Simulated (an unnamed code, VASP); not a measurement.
# BN in two plane-wave programs, part 2 of 2

Wanted: the spread between two codes on one cell, functional and k mesh. The cell is taken from a series of runs on this material, whose earlier steps may have relaxed, scaled, displaced or heated it; both programs get it as it stands.

VASP 6.6.1 and the unnamed code.

So far: The starting structure; VASP: G0W0 gap, PBE0 form with 90 % exact exchange with an exact-exchange share of 0.9.

**3. The unnamed code: G0W0 gap, PBE0 form with 90 % exact exchange with an exact-exchange share of 0.9**

Level of this step: the unnamed code beside VASP: G0W0 on Kohn-Sham DFT, plane waves, PBE0 form with 90 % exact exchange (unnamed code).

The unnamed code runs on its PAW soft_1 files.

The same cell, functional and mesh now go to the unnamed code, which takes its cutoff from its data sets.

input.yaml

```yaml
crystal:
  lattice:
    - [2.50399, 0.0, 0.0]
    - [-1.251995, 2.1685189508, 0.0]
    - [0.0, 0.0, 6.6612]
  atoms:
    - { symbol: B, position: [0.3333333333, 0.6666666667, 0.25] }
    - { symbol: B, position: [0.6666666667, 0.3333333333, 0.75] }
    - { symbol: "N", position: [0.3333333333, 0.6666666667, 0.75] }
    - { symbol: "N", position: [0.6666666667, 0.3333333333, 0.25] }
kpoints:
  mp_grid: { grid: [9, 9, 4] }
hamiltonian:
  xc: { exchange: pbe, correlation: pbe, exx: { coeff: 0.9 } }
  pseudopotentials: { kind: paw, paw: { folder: soft_1 } }
scf:
  occupations: { method: fixed }
gw:
  n_empty_bands: 150
  ecut_chi: 150.0
  qp_bands: [v2, c2]
  qp_kpoints: band_edges
  screening: { model: contour_deformation }
```

Launch:

```console
> dft run input.yaml --threads 4 --pin off --max-ram 138240MiB --backend cuda --events-out ev --progress --plain --runs-dir out --devices 1 --max-vram 26GiB
```

Numbers of over 12 decimals in the logs are rounded to 6 here.

Output:

```text
GPUs: using 1 of 1 available (devices: 1).
Engine: dft, x86_64-unknown-linux-gnu
Pseudopotentials: kind: paw
Pseudopotential: B, paw, valence charge 3, recommended cutoff 420 eV (normal), soft_1/B.paw
Pseudopotential: N, paw, valence charge 5, recommended cutoff 420 eV (normal), soft_1/N.paw
Functional definition: unnamed
  parameter a_1 = 0.9
  exchange = (1 - a_1)*pbe_x + a_1*exact_x
  correlation = pbe_c
davidson cushion auto → on  (no smearing: the cushion is to keep the highest requested band from converging to the state above it; pin scf.eigensolver.cushion to override)
device memory: the entry about to start is reckoned to put 0.7 GiB on a device that reports 46.4 GiB free (of which the cap on the GPU budget leaves the run 26.0 GiB)
GPU FFT provider: cuFFT
GPU libraries: cuBLAS 13.8.2, cuFFT 12.4.0, cuSOLVER 12.3.4
Crystal: 4 atoms, lattice volume = 36.170 Å³
Basis set: ecut = 420 eV, 713 PW (Γ)
Bands: 12, of which v1, the nominal top of the filled ones, is band 8 counted from 1 (7 counted from 0)
Symmetry: 24 space group operations
Space group: P63/mmc (ITA 194), of the structure as read, at distance tolerance 3.3e-5 Å
k-points: 36 of 324
Non-local potential: B, projectors of the file, l = 0: 2, l = 1: 2, l = 2: 1
Non-local potential: N, projectors of the file, l = 0: 2, l = 1: 2, l = 2: 1
PAW form: soft (Blöchl's): semilocal exchange-correlation on the pseudo side does not see the compensation charge
PAW frozen core: B, regenerated for the run's functional, and the local potential with it (the file was generated under x = pbe(κ = 0.804, μ = 0.219515), c = pbe(β = 0.066725))
PAW frozen core: N, regenerated for the run's functional, and the local potential with it (the file was generated under x = pbe(κ = 0.804, μ = 0.219515), c = pbe(β = 0.066725))
PAW one-centre angular grid: B, 110 points (default); XC on 64 Gauss nodes
PAW one-centre angular grid: N, 110 points (default); XC on 64 Gauss nodes
Initial density: superposition of atomic densities (chi_scale 0.1, normalization cell, long waves kept (reshape's long-wave potential 0.01 eV rms))
Initial wavefunctions: pseudopotential atomic-orbital guess
GPU buffer pool allocated for 14580 grid points (all kernels)
GPU transforms: local potential and band sums: pruned to the plane-wave sphere, on 18×18×45
Functional: x = pbe(κ = 0.804, μ = 0.219515), c = pbe(β = 0.066725), warm-up for x = 0.1 pbe(κ = 0.804, μ = 0.219515) + 0.9 exact, c = pbe(β = 0.066725)
SCF iter   1: F=—  HF=-1087.444121 eV  |F-HF|=—  |Δ(HF+E_count)|=         —  Δρ=1.45e-1  dr2=7.55e0  ethr=1.00e-1  ⟨swp⟩=4.1  Hψ=1659  notcnv=0
preconditioner: auto → none  [insulator: Δε(μ)=5.896 eV  Ē_g=17.043 eV  n_scr=4 (ndim 8)  ℏωp=24.7 eV  f_vac=0.000]
SCF iter   2: F=—  HF=-1085.030501 eV  |F-HF|=—  |Δ(HF+E_count)|=    2.41e0  Δρ=6.79e-2  dr2=8.92e-1  ethr=4.72e-2  ⟨swp⟩=3.2  Hψ=1193  notcnv=0  defer=4
SCF iter   3: F=—  HF=-1084.803629 eV  |F-HF|=—  |Δ(HF+E_count)|=   2.27e-1  Δρ=2.33e-2  dr2=1.07e-1  ethr=5.57e-3  ⟨swp⟩=3.1  Hψ=1063  notcnv=0  defer=5
SCF iter   4: F=—  HF=-1084.795152 eV  |F-HF|=—  |Δ(HF+E_count)|=   8.48e-3  Δρ=7.93e-3  dr2=1.21e-2  ethr=6.71e-4  ⟨swp⟩=2.7  Hψ=1048  notcnv=0  defer=4
iter 5 solved again at ethr=2.13e-6 eV; its pass at ethr=7.57e-5 eV (dr2=3.41e-4 eV) is discarded
SCF iter   5: F=-1084.794976 eV  HF=-1084.795081 eV  |F-HF|=1.06e-4  |Δ(HF+E_count)|=   7.06e-5  Δρ=1.14e-3  dr2=3.31e-4  ethr=2.13e-6  ⟨swp⟩=3.4  Hψ=2246  notcnv=0  defer=3
SCF 1 stopped early in 5 iterations: F = -1084.794976 eV  dr2 = 3.31e-4
  greatest PAW one-centre occupation: 0.800 electrons in one spin orbital (limit 2), on the N atom at site 3 (counted from 0), in its partial waves of l = 0
device memory: the entry about to start is reckoned to put 1.4 GiB on a device that reports 46.2 GiB free (of which the cap on the GPU budget leaves the run 26.0 GiB)
GPU FFT provider: cuFFT
GPU libraries: cuBLAS 13.8.2, cuFFT 12.4.0, cuSOLVER 12.3.4
Initial density: handed on by an earlier stage of this run
Initial wavefunctions: those handed on with the density
GPU buffer pool allocated for 14580 grid points (all kernels)
GPU transforms: local potential and band sums: pruned to the plane-wave sphere, on 18×18×45
Functional: x = 0.1 pbe(κ = 0.804, μ = 0.219515) + 0.9 exact, c = pbe(β = 0.066725)
Exchange kernel: α = 0.9000, full range, Wigner–Seitz truncation, v(0) = 17658.6478 eV·Å³, q-mesh 9×9×4, nearest image of the exchange supercell L = 22.54 Å, pair-density grid 15×15×36, without the augmentation charges, whose exchange is taken in its separable form by FFT convolution over the k-point mesh (sized by the pseudopotential files, 15×15×45 at the most), smooth part of the exact exchange by density-matrix convolution in up to 2.43 GiB of GPU memory as planned if the GPU has room (build and FFT work areas not counted)
Frozen-core exchange: fock
[...]
Exchange-term sweep: 18 of 36 (spin, k) points
Exchange-term sweep: 20 of 36 (spin, k) points
Exchange-term sweep: 22 of 36 (spin, k) points
Exchange-term sweep: 24 of 36 (spin, k) points
Exchange-term sweep: 26 of 36 (spin, k) points
Exchange-term sweep: 27 of 36 (spin, k) points
Exchange-term sweep: 29 of 36 (spin, k) points
Exchange-term sweep: 31 of 36 (spin, k) points
Exchange-term sweep: 33 of 36 (spin, k) points
[...]
NSCF: frozen V_eff on 1 k-points
hybrid SCF converged: 3 outer / 15 inner (+5 warm-up), last move |dexx| = 9.58e-7 eV, tail = 9.09e-8 eV
Stability not checked: this state was not tested for a lower state beside it, because the functional holds exact exchange (a hybrid, or Hartree-Fock), whose exchange loop this test does not read (fock_operator; see scf.lower_state_search)
Free energy (F): -1086.988382 eV
Frozen-core exchange: fock
Harris-Foulkes:  -1086.988382 eV  (|F-HF|=1.90e-8)
Internal energy: -1086.988382 eV  (E = F + TS)
E sigma→0 (E₀):  -1086.988382 eV
Fermi energy:    0.030419 eV
--- Per-component energies (eV) ---
  E_band       = -153.572064
  E_kinetic    = 363.490499
  E_local      = -658.203457  (includes V_loc(G=0)·N_el)
  E_nonlocal   = 81.047001
  E_hartree    = 225.431632
  E_xc         = -34.080653
  E_vxc        = -41.636988  (∫ρ·V_xc dr)
  E_exx        = -164.670852  (= α·E_x^exact, valence–valence)
  E_paw        = -401.881957  (= ΣΔE_a)
  E_vpaw       = -19.789034  (= ΣTr[D̂ρ^β])
  E_aug_tail   = 0.001802  (compensation charges beyond the density's cutoff)
  E_ewald      = -497.875223
  E_core_change = -0.247173  (= ΣΔE_core)
  E_smearing   = -0.000000  (= −TS)
  E_closure    = -0.000000  (closes the sum)
  Σ components = -1086.988382   (vs F -1086.988382, Δ=-2.27e-13)
--- Band table (eV; the first three rows and the last of 36) ---
  k-point 0: bands = ["-24.0360", "-23.6921", "-8.0303", "-5.3053", "-2.0206", "-2.0206", "-1.9703", "-1.9703", "12.4356", "19.2339"]
  k-point 1: bands = ["-23.9880", "-23.7450", "-7.6903", "-5.7820", "-2.0133", "-2.0133", "-1.9777", "-1.9777", "13.3028", "17.8805"]
  k-point 2: bands = ["-23.8690", "-23.8690", "-6.8018", "-6.8018", "-1.9956", "-1.9956", "-1.9956", "-1.9956", "15.4338", "15.4338"]
  k-point 35: bands = ["-19.1911", "-19.1911", "-10.3171", "-10.3171", "-9.7869", "-9.7869", "0.0304", "0.0304", "12.9891", "12.9891"]
  guard bands above this table: 2 of the run's 12 bands. The solve was not asked for them (output.publish_guard_bands: true or output.eigenvalues: true publishes all)
--- G₀W₀: contour deformation, 5 samples at zero and on the imaginary axis and 2 off it, 324 q-points, 150 empty bands' worth ---
  eigenvalues of the whole cell's RPA ε∞ on this k-mesh (on a slab, of 1 + 4πα/V) = 1.8567, 2.4221, 2.4221; static W/v taken at q = 0 is 0.437375
  bands read: the sum over 158 bands ends inside a degenerate multiplet in 1 slot, whose members it reads at an even weight; the widest, k=0: bands 158 to 159 (counted from 1) at 1/2 each
  gw.qp_kpoints: band_edges: 15 of 36 stored k-points solved, in 1 pass; an edge of the gap read off the rows below is read off those points alone
    valence top: of the k-points left out ik 21 came nearest to being solved in a further pass, in band 8 (counted from 1, as in the quasiparticle table): it holds the edge there only if its correction is more favourable than any solved in that band by at least 0.727 eV; those differ by 0.343 eV
    conduction bottom: of the k-points left out ik 14 came nearest to being solved in a further pass, in band 10 (counted from 1, as in the quasiparticle table): it holds the edge there only if its correction is more favourable than any solved in that band by at least 0.452 eV; those differ by 0.277 eV
    ik  band        ε_KS         Σx   Σc(E_QP)       V_xc       Z   E_QP_lin       E_QP  E_QP is
     0     7     -1.9703   -23.7173     2.0208   -24.4323  0.8877     0.7482     0.7655  root
     0     8     -1.9703   -23.7173     2.0208   -24.4323  0.8877     0.7482     0.7655  root
     0     9     12.4356    -4.2026    -2.9967    -5.9643  0.9158    11.2039    11.2007  root
     0    10     19.2339    -6.3433    -3.5920    -8.2502  0.8887    17.5580    17.5489  root
     2     7     -1.9956   -23.7013     2.0227   -24.4158  0.8877     0.7243     0.7416  root
     2     8     -1.9956   -23.7013     2.0227   -24.4158  0.8877     0.7243     0.7416  root
     2     9     15.4338    -5.2205    -3.2302    -7.0388  0.9059    14.0269    14.0219  root
     2    10     15.4338    -5.2205    -3.2302    -7.0388  0.9059    14.0269    14.0219  root
     3     7     -2.5731   -23.5891     2.0673   -24.3036  0.8866     0.1903     0.2087  root
     3     8     -2.5148   -23.6278     2.0634   -24.3434  0.8866     0.2458     0.2641  root
     3     9     12.8969    -4.1477    -3.0129    -5.9109  0.9154    11.6505    11.6471  root
     3    10     19.1345    -6.6322    -3.5969    -8.5402  0.8878    17.4548    17.4456  root
     5     7     -2.5441   -23.6084     2.0653   -24.3234  0.8866     0.2179     0.2363  root
     5     8     -2.5441   -23.6084     2.0653   -24.3234  0.8866     0.2179     0.2363  root
     5     9     15.7726    -5.2471    -3.2370    -7.0657  0.9053    14.3593    14.3542  root
     5    10     15.7726    -5.2471    -3.2370    -7.0657  0.9053    14.3593    14.3542  root
    12     7     -2.1209   -19.5830     1.7361   -20.3863  0.8838     0.4012     0.4184  root
    12     8     -0.7033   -20.7794     1.6922   -21.5949  0.8841     1.7888     1.8044  root
    12     9     12.6079    -5.0391    -3.2820    -6.9314  0.9078    11.2224    11.2181  root
    12    10     14.4267    -6.5546    -3.4529    -8.4691  0.8986    12.8941    12.8883  root
    13     7     -1.9124   -19.7478     1.7278   -20.5532  0.8839     0.6038     0.6207  root
    13     8     -0.9075   -20.6000     1.6973   -21.4138  0.8841     1.5878     1.6036  root
    13     9     12.6839    -5.1181    -3.2677    -7.0034  0.9077    11.3057    11.3015  root
    13    10     13.9302    -6.1179    -3.3700    -8.0155  0.9018    12.4629    12.4577  root
[...]
34     7     -0.0030   -20.7888     1.6276   -21.5998  0.8860     2.4217     2.4357  root
    34     8     -0.0030   -20.7888     1.6276   -21.5998  0.8860     2.4217     2.4357  root
    34     9     13.1426    -5.4330    -3.4869    -7.3521  0.9022    11.5806    11.5748  root
    34    10     13.1426    -5.4330    -3.4869    -7.3521  0.9022    11.5806    11.5748  root
    35     7      0.0304   -20.8539     1.6305   -21.6640  0.8859     2.4570     2.4710  root
    35     8      0.0304   -20.8539     1.6305   -21.6640  0.8859     2.4570     2.4710  root
    35     9     12.9891    -5.2832    -3.4633    -7.1953  0.9032    11.4437    11.4380  root
    35    10     12.9891    -5.2832    -3.4633    -7.1953  0.9032    11.4437    11.4380  root
```

Wall time 43 s (1 × NVIDIA H100 80GB HBM3 (shared by up to 3 runs) with 4 threads of AMD EPYC 7R13 (Zen 3), shared host); peak memory 1.6 GiB.

In the SCF lines HF is the Harris–Foulkes energy and dr2 the Hartree energy of the density residual, in eV; the loop may stop once dr2 is under the threshold and the program's other checks hold. Hψ counts applications of the Hamiltonian.

**4. Side by side**

Known differences besides the potentials themselves: exact exchange at q = 0 is treated differently, which shows on coarse meshes; VASP keeps PBE cores, the unnamed code makes them for the functional; fixed occupations in the unnamed code, narrow Gaussian smearing in VASP; the cutoff is 420 eV in the unnamed code and 450 eV in VASP; the unnamed code integrates over frequency by contour deformation, VASP on a grid of NOMEGA points; the unnamed code's G0W0 levels solve the quasiparticle equation, VASP's are linearised. Total energies have different zeros and are not compared.

The two programs side by side:

| quantity | unnamed code | VASP | difference |
| --- | --- | --- | --- |
| G0W0 gap on the mesh (eV) | 8.51 | 8.55 | -0.04 |
| Kohn-Sham gap under it (eV) | 12.35 | 12.36 | -0.01 |

**5. Summary of results**

```
difference in G0W0 gap on the mesh (G0W0 gap, PBE0 form with 90 % exact exchange with an exact-exchange share of 0.9) : -0.041 eV
```

The difference in G0W0 gap on the mesh is -0.041 eV (G0W0 gap, PBE0 form with 90 % exact exchange with an exact-exchange share of 0.9). Such differences can come from data sets, numerical settings and the points named under the comparisons, not from the functional's error against experiment.

[Lines on the potential files, build, host, timing and source positions are cut from VASP's logs without a mark.]

[Logs are printed without paths, hosts, clocks, repeated set-up lines and the standing remarks that a program may print on its own settings, such as how far it seeks lower states.]

[Hosts, paths, dates, database ids (printed as entryN), source tags and the programs' standing remarks are cut or masked in the printed files.]
